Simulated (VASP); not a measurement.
# GW on CdS (Greenockite), part 2 of 3

Aim: the quasiparticle gap of CdS (Greenockite), and what it costs to get it. The cell is of the wurtzite type, one of the forms listed for this formula. The start is a cell from a database of measured crystal structures.

VASP 6.6.1, plane waves and PAW; the level of theory is named at each step.

So far, gap on the k-mesh (eV): step 3 (empty bands) 0.902.

The database entry behind the starting cell differs from later determinations by our own check (about 0.35 % long), so it need not match the best structure at ambient conditions.

### Step 4. G0W0, ENCUTGW 80, bands in the sums 164

This step: G0W0 on LDA; plane waves and PAW (Cd_GW, S_GW) (VASP 6.6.1).

One pass of GW corrects the levels to first order, with G and W from the starting orbitals.

Input file INCAR:

```
SYSTEM = CdS
PREC = Accurate
ENCUT = 300
ISMEAR = 0
SIGMA = 0.01
LREAL = .FALSE.
GGA = CA
NBANDS = 164
ALGO = EVGW0
NELMGW = 1
ENCUTGW = 80
NOMEGA = 48
PRECFOCK = Fast
NBANDSGW = 28
LWAVE = .FALSE.
LCHARG = .FALSE.
```

Input file POSCAR:

```
CdS
1.0
    4.1500000000      0.0000000000      0.0000000000
   -2.0750000000      3.5940054257      0.0000000000
    0.0000000000      0.0000000000      6.7370000000
Cd S
2 2
Direct
    0.6666666667      0.3333333333      0.4990251040
    0.3333333333      0.6666666667      0.9990251040
    0.6666666667      0.3333333333      0.8759748960
    0.3333333333      0.6666666667      0.3759748960
```

Input file KPOINTS:

```
Automatic mesh
0
Gamma
3 3 2
0 0 0
```

Potentials, in the order of the species: Cd_GW and S_GW (LDA family, release 64).

Launch:

```sh
$ mpirun -np 4 vasp_std
```

What it wrote:

```text
[banner, memory and clock lines left out]
running    4 mpi-ranks, on    1 nodes
 distrk:  each k-point on    4 cores,    1 groups
 distr:  one band on    1 cores,    4 groups

 POSCAR found type information on POSCAR CdS
 POSCAR found :  2 types and       4 ions
|                                                                             |
|           W    W    AA    RRRRR   N    N  II  N    N   GGGG   !!!           |
|           W    W   A  A   R    R  NN   N  II  NN   N  G    G  !!!           |
|           W    W  A    A  R    R  N N  N  II  N N  N  G       !!!           |
|           W WW W  AAAAAA  RRRRR   N  N N  II  N  N N  G  GGG   !            |
|           WW  WW  A    A  R   R   N   NN  II  N   NN  G    G                |
|           W    W  A    A  R    R  N    N  II  N    N   GGGG   !!!           |
|                                                                             |
|     The default for ENCUTGWSOFT is different in this version of VASP.       |
|     please manually set ENCUTGWSOFT =80 in the INCAR file.                  |
|                                                                             |

 LDA part: xc-table for (Slater(with rela. corr.)+CA(PZ))
 , standard interpolation
 found WAVECAR, reading the header
 POSCAR, INCAR and KPOINTS ok, starting setup
 FFT: planning ... GRIDC
 FFT: planning ... GRID_SOFT
 FFT: planning ... GRID
 reading WAVECAR
 the WAVECAR file was read successfully
 initial charge from wavefunction
 available memory per node:    176.49 GB, setting MAXMEM to    180725

 The Fermi energy was updated, please check that it is located mid-gap
 values below the HOMO (VB) or above the LUMO (CB) will cause erroneous energies
 E-fermi :   2.7986

 calculate exact exchange contribution
 the WAVEDER file was read successfully
energies w=
    0.000    0.000    0.391    0.000    0.780    0.000    1.166    0.000
    1.548    0.000    1.924    0.000    2.294    0.000    2.657    0.000
    3.013    0.000    3.363    0.000    3.706    0.000    4.044    0.000
    4.377    0.000    4.706    0.000    5.032    0.000    5.357    0.000
    5.681    0.000    6.006    0.000    6.334    0.000    6.665    0.000
    7.003    0.000    7.348    0.000    7.702    0.000    8.069    0.000
    8.451    0.000    8.850    0.000    9.271    0.000    9.718    0.000
   10.195    0.000   10.709    0.000   11.266    0.000   11.877    0.000
   12.552    0.000   13.305    0.000   14.156    0.000   15.126    0.000
   16.250    0.000   17.570    0.000   19.148    0.000   21.070    0.000
   23.469    0.000   26.550    0.000   30.649    0.000   36.370    0.000
   44.896    0.000   58.914    0.000   86.139    0.000  161.357    0.000
 responsefunction array rank=     164
 LDA part: xc-table for (Slater(with rela. corr.)+CA(PZ))
 , standard interpolation

 min. memory requirement per mpi rank    102.7 MB, per node    410.9 MB

 allocating  12 responsefunctions rank=   164
 shmem allocating  48 responsefunctions rank=   164
 response function shared by NCSHMEM nodes    1
 Doing           12  frequencies on each core in blocks of           48
NQ=   1    0.0000    0.0000    0.0000,
|.........|.........|.........|.........|.........|.........|.........|.........
 performed        149000 updates of chi_q(r,r)
 total number of BLAS operations         25.88 Gflops
NQ=   2    0.3333    0.0000    0.0000,
|.........|.........|.........|.........|.........|.........|.........|.........
 performed        408000 updates of chi_q(r,r)
 total number of BLAS operations         81.13 Gflops
NQ=   3    0.3333    0.3333    0.0000,
|.........|.........|.........|.........|.........|.........|.........|.........
 performed        594000 updates of chi_q(r,r)
 total number of BLAS operations        118.84 Gflops
NQ=   4    0.0000    0.0000    0.5000,
|.........|.........|.........|.........|.........|.........|.........|.........
 performed        743000 updates of chi_q(r,r)
 total number of BLAS operations        147.24 Gflops
NQ=   5    0.3333    0.0000    0.5000,
|.........|.........|.........|.........|.........|.........|.........|.........
 performed       1002000 updates of chi_q(r,r)
 total number of BLAS operations        203.17 Gflops
NQ=   6    0.3333    0.3333    0.5000,
|.........|.........|.........|.........|.........|.........|.........|.........
 performed       1188000 updates of chi_q(r,r)
 total number of BLAS operations        242.31 Gflops
 resolving degeneracies of screened two electron integrals

 calculate QP shifts <psi_nk| G(iteration)W_0 |psi_nk>: iteration 1
 entering main loop
```

The job ended after 47 s (4 MPI ranks of AMD EPYC 7R43, shared host; peak memory 0.53 GiB; 3.1 min of CPU time).

Parts of OUTCAR (step 4):

```text
 Found      6 irreducible k-points:

   k-points           NKPTS =      6   k-points in BZ     NKDIM =     18   number of bands    NBANDS=    164

   NELECT =      36.0000    total number of electrons

 E-fermi :   2.7986

 QP shifts <psi_nk| G(iteration)W_0 |psi_nk>: iteration 1
 for sc-GW calculations column KS-energies equals QP-energies in previous step
 and V_xc(KS)=  KS-energies - (<T + V_ion + V_H > + <T+V_H+V_ion>^1  + <V_x>^1)
 k-point   1 :       0.0000    0.0000    0.0000
  band No.  KS-energies  QP-energies   sigma(KS)   V_xc(KS)     V^pw_x(r,r')   Z            occupation Imag(sigma)
    ...
     15       1.5798       1.2515     -13.7494     -13.2904     -16.4045       0.7152       2.0000       0.1641
     16       2.2986       2.0598     -14.1018     -13.7712     -16.4593       0.7226       2.0000       0.1532
     17       2.3475       2.0685     -14.2597     -13.8730     -16.7715       0.7217       2.0000       0.1592
     18       2.3475       2.0685     -14.2597     -13.8730     -16.7715       0.7217       2.0000       0.1592
     19       3.2497       3.7801      -9.6628     -10.3725      -5.9061       0.7475       0.0000      -0.0430
     20       4.8434       5.4686      -9.5977     -10.4347      -5.5534       0.7468       0.0000      -0.0491
     21       8.5838       9.2646      -9.1379     -10.0608      -4.8137       0.7377       0.0000      -0.0914
     22       8.5838       9.2646      -9.1379     -10.0608      -4.8137       0.7377       0.0000      -0.0914
    ...

 k-point   2 :       0.3333    0.0000    0.0000
  band No.  KS-energies  QP-energies   sigma(KS)   V_xc(KS)     V^pw_x(r,r')   Z            occupation Imag(sigma)
    ...
     15      -0.2497      -0.6346     -12.7772     -12.2288     -15.5824       0.7018       2.0000       0.2005
     16       0.6999       0.3373     -13.0906     -12.5767     -15.8723       0.7057       2.0000       0.1684
     17       1.5054       1.2073     -13.4428     -13.0275     -15.9039       0.7177       2.0000       0.1578
     18       1.7702       1.4629     -13.8548     -13.4264     -16.4353       0.7173       2.0000       0.1606
     19       5.5374       6.1622     -10.2295     -11.0760      -6.3078       0.7382       0.0000      -0.0634
     20       6.0900       6.6962      -9.4403     -10.2550      -5.3679       0.7440       0.0000      -0.0621
     21       7.4804       8.0251      -9.2570      -9.9976      -5.1503       0.7355       0.0000      -0.0940
     22       8.3124       8.9389      -9.5131     -10.3741      -5.1521       0.7277       0.0000      -0.1085
    ...

 k-point   3 :       0.3333    0.3333    0.0000
  band No.  KS-energies  QP-energies   sigma(KS)   V_xc(KS)     V^pw_x(r,r')   Z            occupation Imag(sigma)
    ...
     15      -0.8024      -1.2100     -11.8073     -11.2169     -14.7636       0.6904       2.0000       0.1903
     16       0.4671       0.0995     -12.8309     -12.3113     -15.5430       0.7075       2.0000       0.1715
     17       0.4671       0.0995     -12.8309     -12.3113     -15.5430       0.7075       2.0000       0.1715
     18       0.6738       0.2945     -12.9610     -12.4276     -15.6248       0.7111       2.0000       0.1693
     19       6.7620       7.1250      -8.1015      -8.5840      -4.2620       0.7524       0.0000      -0.0817
     20       7.2434       8.0716     -11.1405     -12.2873      -6.7929       0.7221       0.0000      -0.0805
     21       7.2434       8.0716     -11.1405     -12.2873      -6.7929       0.7221       0.0000      -0.0805
     22       9.2310       9.6939      -9.1248      -9.7631      -4.8775       0.7251       0.0000      -0.1319
    ...

[... 8 parts as in an earlier step ...]

[... 3 further parts left out ...]
```

Numbers from this step:

```yaml
quasiparticle_gap_on_the_mesh: 1.712 eV
smallest_direct_quasiparticle_gap_on_the_mesh: 1.712 eV
gap_of_the_starting_orbitals_on_the_mesh: 0.9022 eV
```

GW takes the gap from 0.902 to 1.712 eV. Spin-orbit coupling is left out. The value holds for 164 bands, ENCUTGW = 80 eV and this mesh, and isn't shown to be converged in them.

### Step 5. Empty bands

This step: LDA; plane waves and PAW (Cd_GW, S_GW) (VASP 6.6.1).

The empty bands are made again, for the run that follows.

Input file INCAR:

```
SYSTEM = CdS
PREC = Accurate
ENCUT = 300
ISMEAR = 0
SIGMA = 0.01
LREAL = .FALSE.
GGA = CA
NBANDS = 300
ALGO = Exact
NELM = 1
LWAVE = .TRUE.
LCHARG = .FALSE.
LOPTICS = .TRUE.
NEDOS = 1000
CSHIFT = 0.1
```

POSCAR is that of step 4.

KPOINTS is that of step 4.

Launch:

```sh
$ mpirun -np 4 vasp_std
```

What it wrote:

```text
[banner, memory and clock lines left out]
running    4 mpi-ranks, on    1 nodes
[...]
LDA part: xc-table for (Slater(with rela. corr.)+CA(PZ))
 , standard interpolation
 found WAVECAR, reading the header
  number of bands has changed, file:    24 present:   300
  trying to continue reading WAVECAR, but it might fail
 POSCAR, INCAR and KPOINTS ok, starting setup
[...]
reading WAVECAR
 random initialization beyond band           24
 the WAVECAR file was read successfully
 initial charge from wavefunction
 entering main loop
       N       E                     dE             d eps       ncg     rms          rms(c)
DIA:   1    -0.146830558236E+02   -0.14683E+02    0.00000E+00     0   0.000E+00
   1 F= -.14683056E+02 E0= -.14683056E+02  d E =-.357792E-23
 writing wavefunctions
 optical routines
 imaginary and real dielectric function
 recalculating local potential from charge density
 direction            1
 direction            2
 direction            3
```

It took 12 s on 4 MPI ranks; peak memory 0.63 GiB; 44 s of CPU time.

Parts of OUTCAR (step 5):

```text
  Total       -1.7113588     -1.7113588     -2.1905927      0.0000000      0.0000000      0.0000000
  in kB      -27.2871568    -27.2871568    -34.9284121      0.0000000      0.0000000      0.0000000
  external PRESSURE =     -29.8342419 kB  Pullay stress =       0.0000000 kB

 POSITION                                       TOTAL-FORCE (eV/Angst)
 -----------------------------------------------------------------------------------
      2.07500      1.19800      3.36193        -0.000000      0.000000      0.049558
     -0.00000      2.39600      6.73043         0.000000      0.000000      0.049558
      2.07500      1.19800      5.90144         0.000000     -0.000000     -0.049558
     -0.00000      2.39600      2.53294        -0.000000      0.000000     -0.049558
 -----------------------------------------------------------------------------------
    total drift:                               -0.000000     -0.000000      0.000475

  FREE ENERGIE OF THE ION-ELECTRON SYSTEM (eV)
  ---------------------------------------------------
  free  energy   TOTEN  =       -14.6830558236 eV

  energy  without entropy=      -14.6830558236  energy(sigma->0) =      -14.68305582

[... 1 part as in an earlier step ...]

[... 2 further parts left out ...]
[key lines of the parts left out:]
E-fermi :   2.4158
```

WAVECAR now holds 300 bands for 36 electrons.

### Step 6. G0W0, ENCUTGW 120, bands in the sums 300

This step: G0W0 on LDA; plane waves and PAW (Cd_GW, S_GW) (VASP 6.6.1).

ENCUTGW rises to 120 eV and the bands with it, to about the number of plane waves under that cutoff.

Input file INCAR:

```
SYSTEM = CdS
PREC = Accurate
ENCUT = 300
ISMEAR = 0
SIGMA = 0.01
LREAL = .FALSE.
GGA = CA
NBANDS = 300
ALGO = EVGW0
NELMGW = 1
ENCUTGW = 120
NOMEGA = 48
PRECFOCK = Fast
NBANDSGW = 28
LWAVE = .FALSE.
LCHARG = .FALSE.
```

POSCAR is that of step 5.

KPOINTS is that of step 5.

Launch:

```sh
$ mpirun -np 4 vasp_std
```

What it wrote:

```text
[banner, memory and clock lines left out]
running    4 mpi-ranks, on    1 nodes
[...]
|                                                                             |
|           W    W    AA    RRRRR   N    N  II  N    N   GGGG   !!!           |
|           W    W   A  A   R    R  NN   N  II  NN   N  G    G  !!!           |
|           W    W  A    A  R    R  N N  N  II  N N  N  G       !!!           |
|           W WW W  AAAAAA  RRRRR   N  N N  II  N  N N  G  GGG   !            |
|           WW  WW  A    A  R   R   N   NN  II  N   NN  G    G                |
|           W    W  A    A  R    R  N    N  II  N    N   GGGG   !!!           |
|                                                                             |
|     The default for ENCUTGWSOFT is different in this version of VASP.       |
|     please manually set ENCUTGWSOFT =120 in the INCAR file.                 |
|                                                                             |

 LDA part: xc-table for (Slater(with rela. corr.)+CA(PZ))
[...]
total number of BLAS operations        222.22 Gflops
NQ=   2    0.3333    0.0000    0.0000,
|.........|.........|.........|.........|.........|.........|.........|.........
 performed        768000 updates of chi_q(r,r)
 total number of BLAS operations        562.27 Gflops
NQ=   3    0.3333    0.3333    0.0000,
|.........|.........|.........|.........|.........|.........|.........|.........
 performed       1118000 updates of chi_q(r,r)
 total number of BLAS operations        795.00 Gflops
NQ=   4    0.0000    0.0000    0.5000,
|.........|.........|.........|.........|.........|.........|.........|.........
 performed       1401000 updates of chi_q(r,r)
 total number of BLAS operations        999.14 Gflops
NQ=   5    0.3333    0.0000    0.5000,
|.........|.........|.........|.........|.........|.........|.........|.........
 performed       1886000 updates of chi_q(r,r)
 total number of BLAS operations       1353.12 Gflops
NQ=   6    0.3333    0.3333    0.5000,
|.........|.........|.........|.........|.........|.........|.........|.........
 performed       2236000 updates of chi_q(r,r)
 total number of BLAS operations       1615.85 Gflops
 resolving degeneracies of screened two electron integrals

 calculate QP shifts <psi_nk| G(iteration)W_0 |psi_nk>: iteration 1
 entering main loop
[key lines of the parts left out:]
E-fermi :   2.7986
```

The job ended after 95 s (4 MPI ranks; peak memory 0.91 GiB).

From OUTCAR (step 6):

```text
 QP shifts <psi_nk| G(iteration)W_0 |psi_nk>: iteration 1
 for sc-GW calculations column KS-energies equals QP-energies in previous step
 and V_xc(KS)=  KS-energies - (<T + V_ion + V_H > + <T+V_H+V_ion>^1  + <V_x>^1)
 k-point   1 :       0.0000    0.0000    0.0000
  band No.  KS-energies  QP-energies   sigma(KS)   V_xc(KS)     V^pw_x(r,r')   Z            occupation Imag(sigma)
    ...
     15       1.5798       1.0513     -14.0327     -13.2904     -16.4045       0.7119       2.0000       0.1445
     16       2.2986       1.8489     -14.3960     -13.7712     -16.4593       0.7197       2.0000       0.1356
     17       2.3475       1.8525     -14.5615     -13.8730     -16.7715       0.7190       2.0000       0.1417
     18       2.3475       1.8525     -14.5615     -13.8730     -16.7715       0.7190       2.0000       0.1417
     19       3.2497       3.6149      -9.8822     -10.3725      -5.9061       0.7449       0.0000      -0.0735
     20       4.8434       5.3015      -9.8198     -10.4347      -5.5534       0.7449       0.0000      -0.0730
     21       8.5838       9.1189      -9.3334     -10.0608      -4.8137       0.7357       0.0000      -0.0921
     22       8.5838       9.1189      -9.3334     -10.0608      -4.8137       0.7357       0.0000      -0.0921
    ...

[... 1 part as in an earlier step ...]

[... 2 further parts left out ...]
[key lines of the parts left out:]
E-fermi :   2.7986
```

The gap is now 1.762 eV, +51 meV against the GW run before. Spin-orbit coupling is left out.

### Step 7. Empty bands

This step: LDA; plane waves and PAW (Cd_GW, S_GW) (VASP 6.6.1).

The empty bands are made again, for the run that follows.

Input file INCAR:

```
SYSTEM = CdS
PREC = Accurate
ENCUT = 300
ISMEAR = 0
SIGMA = 0.01
LREAL = .FALSE.
GGA = CA
NBANDS = 464
ALGO = Exact
NELM = 1
LWAVE = .TRUE.
LCHARG = .FALSE.
LOPTICS = .TRUE.
NEDOS = 1000
CSHIFT = 0.1
```

POSCAR is that of step 6.

KPOINTS is that of step 6.

Launch:

```sh
$ mpirun -np 4 vasp_std
```

What it wrote:

```text
[banner, memory and clock lines left out]
running    4 mpi-ranks, on    1 nodes
[...]
LDA part: xc-table for (Slater(with rela. corr.)+CA(PZ))
 , standard interpolation
 found WAVECAR, reading the header
  number of bands has changed, file:    24 present:   464
  trying to continue reading WAVECAR, but it might fail
 POSCAR, INCAR and KPOINTS ok, starting setup
[...]
reading WAVECAR
 random initialization beyond band           24
 the WAVECAR file was read successfully
 initial charge from wavefunction
 entering main loop
       N       E                     dE             d eps       ncg     rms          rms(c)
[... 1 cycle as in an earlier step ...]
   1 F= -.14683056E+02 E0= -.14683056E+02  d E =-.317655E-16
 writing wavefunctions
 optical routines
 imaginary and real dielectric function
 recalculating local potential from charge density
 direction            1
 direction            2
 direction            3
```

Wall time 12 s (4 MPI ranks); peak memory 0.66 GiB; 46 s of CPU time.

OUTCAR, selected parts (step 7):

```text
  Total       -1.7113588     -1.7113588     -2.1905927      0.0000000      0.0000000      0.0000000
  in kB      -27.2871569    -27.2871569    -34.9284122      0.0000000      0.0000000      0.0000000
  external PRESSURE =     -29.8342420 kB  Pullay stress =       0.0000000 kB

[... 4 parts as in an earlier step ...]

[... 2 further parts left out ...]
[key lines of the parts left out:]
E-fermi :   2.4028
```

WAVECAR now holds 464 bands for 36 electrons.

### Rerun on a finer frequency grid

One setting of the run of step 4 needs a second look, although the log doesn't warn of it: the frequency grid. With NOMEGA = 48 and the range left to VASP, the grid reaches 161 eV, and near 10 eV its points lie 0.48 eV apart. A coarse grid also brings a wide broadening, because the default CSHIFT goes as OMEGAMAX/NOMEGA, and that shifts the quasiparticle levels.

The rerun takes more frequencies, sets the end of the grid's dense part (OMEGAMAX), and fixes CSHIFT so that grid and broadening can be tested one at a time. After a fresh ground state and empty bands, the GW step runs with these changes:

```diff
-NOMEGA = 48
+NOMEGA = 384
+KPAR = 2
+MAXMEM = 1400
+OMEGAMAX = 30
+CSHIFT = 0.2
```

MAXMEM only caps each rank's memory and KPAR shares the k points among the ranks. Started by `mpirun -np 8 vasp_std`, it gives these band edges in OUTCAR:

```text
 k-point   1 :       0.0000    0.0000    0.0000
  band No.  KS-energies  QP-energies   sigma(KS)   V_xc(KS)     V^pw_x(r,r')   Z            occupation Imag(sigma)
    ...
     18       2.3475       2.1095     -14.2085     -13.8730     -16.7715       0.7094       2.0000       0.0586
     19       3.2497       3.7838      -9.6457     -10.3725      -5.9061       0.7350       0.0000      -0.0594
```

The series that tests it:

| run | NOMEGA | OMEGAMAX (eV) | CSHIFT (eV) | spacing near 10 eV (eV) | gap (eV) | wall time |
| --- | --- | --- | --- | --- | --- | --- |
| first run | 48 | default | default | 0.48 | 1.712 | 47 s |
| the same again | 48 | default | default | 0.48 | 1.712 | 23 s |
| test | 192 | 30 | 0.4 | 0.29 | 1.739 | 27 s |
| test | 192 | 30 | 0.2 | 0.29 | 1.674 | 26 s |
| rerun | 384 | 30 | 0.2 | 0.14 | 1.674 | 33 s |
| test | 384 | 30 | 0.1 | 0.14 | 1.659 | 34 s |

Doubling the grid from 192 to 384 points moves the gap by 1 meV. Halving the broadening from 0.4 to 0.2 eV moves it by 66 meV, and halving it again by 15 meV. The rerun is thus converged in the frequency integration to about 0.04 eV. Differences are taken before rounding. The first run was on 4 MPI ranks of AMD EPYC 7R43 (Zen 3), shared host. The new runs used another build of VASP 6.6.1, on 8 MPI ranks of AMD EPYC (Zen 4) in a virtual machine, shared host.

Each of these GW runs was repeated in this way:

| run | first gap (eV) | rerun (eV) | change (eV) | NOMEGA | last doubling (eV) | wall time, on various hosts |
| --- | --- | --- | --- | --- | --- | --- |
| G0W0 on LDA, 164 bands, ENCUTGW 80 eV (step 4) | 1.712 | 1.674 | -0.037 | 48 → 384 | +0.001 | 47 s (4 ranks) → 33 s (8 ranks) |
| G0W0 on LDA, 300 bands, ENCUTGW 120 eV (step 6) | 1.762 | 1.729 | -0.034 | 48 → 384 | -0.002 | 95 s (4 ranks) → 2.2 min (6 ranks) |

The coarse grids put every gap too high, by 0.03 to 0.04 eV. The reruns' values replace them. Differences between these gaps change by up to 0.004 eV. Anything else that rests on VASP's first quasiparticle levels still carries the first grid's error. The reruns keep the bands, response cutoff and k mesh of the first, so they say nothing about convergence in those.

(Continued in part 3 of 3.)

[Lines on the potential files, build, host, timing and source positions are cut from VASP's logs without a mark.]

[Logs are printed without paths, hosts, clocks, repeated set-up lines and the standing remarks that a program may print on its own settings, such as how far it seeks lower states.]

[Hosts, paths, dates, database ids (printed as entryN), source tags and the programs' standing remarks are cut or masked in the printed files.]

[Pressures printed for these runs are not shown converged in the cutoff: they can be off by several GPa and have the wrong sign.]

[In band tables of VASP the shares of atoms and orbitals are scaled to a sum of 1 inside the atoms' spheres.]
